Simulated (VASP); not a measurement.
A run of VASP 6.6.1 is set up as follows.

POSCAR

```
AgBr
1.0
    0.0000000000      2.8701500000      2.8701500000
    2.8701500000      0.0000000000      2.8701500000
    2.8701500000      2.8701500000      0.0000000000
Ag Br
1 1
Direct
    0.0000000000      0.0000000000      0.0000000000
    0.5000000000      0.5000000000      0.5000000000
```

File INCAR.step1:

```
SYSTEM = AgBr
ALGO = Normal ; EDIFF = 1E-8
ENCUT = 500 ; ISMEAR = 0
KPAR = 4 ; LASPH = .TRUE.
LCHARG = .FALSE. ; LREAL = .FALSE.
LWAVE = .TRUE. ; NELM = 100
PREC = Accurate ; SIGMA = 0.01
```

INCAR.step2

```
SYSTEM = AgBr
ALGO = Exact ; EDIFF = 1E-8
ENCUT = 500 ; ISMEAR = 0
ISTART = 1 ; KPAR = 4
LASPH = .TRUE. ; LCHARG = .FALSE.
LOPTICS = .TRUE. ; LREAL = .FALSE.
LWAVE = .TRUE. ; NBANDS = 312
NELM = 1 ; PREC = Accurate
SIGMA = 0.01
```

INCAR.step3

```
SYSTEM = AgBr
ALGO = EVGW0 ; EDIFF = 1E-8
ENCUT = 500 ; ENCUTGW = 200
ISMEAR = 0 ; ISTART = 1
KPAR = 4 ; LASPH = .TRUE.
LCHARG = .FALSE. ; LREAL = .FALSE.
LWAVE = .FALSE. ; NBANDS = 312
NBANDSGW = 17 ; NELMGW = 1
NOMEGA = 50 ; PREC = Accurate
PRECFOCK = Fast ; SIGMA = 0.01
```

File KPOINTS:

```
k-points
0
G
  4 4 4
  0 0 0
```

Potentials or basis: VASP PAW LDA potentials, release 64 (Ag_GW, Br_GW).

The run is started by

```sh
$ cat potpaw_LDA.64/Ag_GW/POTCAR potpaw_LDA.64/Br_GW/POTCAR > POTCAR
$ cp INCAR.step1 INCAR
$ mpirun -np 4 vasp_std > vasp.out
$ cp INCAR.step2 INCAR
$ mpirun -np 4 vasp_std > vasp.out
$ cp INCAR.step3 INCAR
$ mpirun -np 4 vasp_std > vasp.out
```

(1) Predict the quasiparticle gap.

(2) What does it give for the least direct quasiparticle gap?

(3) What does it give for the band gap on the k mesh, mean-field level?

## Answers

(1) 1.90 eV.

(2) 3.57 eV.

(3) 0.39 eV, indirect (least direct gap 2.31 eV).

Caveat: the k mesh is coarse (spacing up to 0.47 Å⁻¹), so the values aren't converged; screening cutoff and mesh are small and nothing is extrapolated, so the quasiparticle values aren't converged.

The VASP run behind this (2 atoms in its input) took 4.7 min of wall time on 4 MPI ranks of Intel Xeon Platinum 8259CL (Skylake/Cascade Lake). The host was shared with other jobs, which can slow a run.

A closer look at the VASP input:

There is a warning in the output of the VASP run above:

```
Automatic setting of frequency mesh for GW failed. Frequency mesh
properly not suitable for determining QP energies. Consider
increasing number of kpoints.
```

The frequency grid, with NOMEGA = 50 and OMEGAMAX left to VASP, is too coarse for a Kohn–Sham gap of 0.39 eV. The warning speaks of k-points, but it appears when OMEGAMAX/NOMEGA is more than about half the Kohn–Sham gap, and a denser frequency grid ends it on the same k mesh.

The run was repeated with these lines in the INCAR, all else as before:

```
NOMEGA = 176
OMEGAMAX = 30
```

The warning no longer appears. A third run, with NOMEGA = 272, tests whether that is enough.

|  | first run | second run | third run |
| --- | --- | --- | --- |
| quasiparticle gap (eV) | 1.90 | 1.88 | 1.87 |
| least direct quasiparticle gap (eV) | 3.57 | 3.55 | 3.54 |

Here the coarse grid did little harm: the three values of the gap lie within 0.03 eV, and those of the direct gap within 0.03 eV. That could only be known by checking. The k mesh, the bands and the response cutoff are unchanged, so this says nothing about their convergence.

All runs used VASP 6.6.1, the later ones in a build with local bug fixes that don't change this comparison. The second took 272 s on one core of an Intel Xeon 6975P-C, on a shared host.
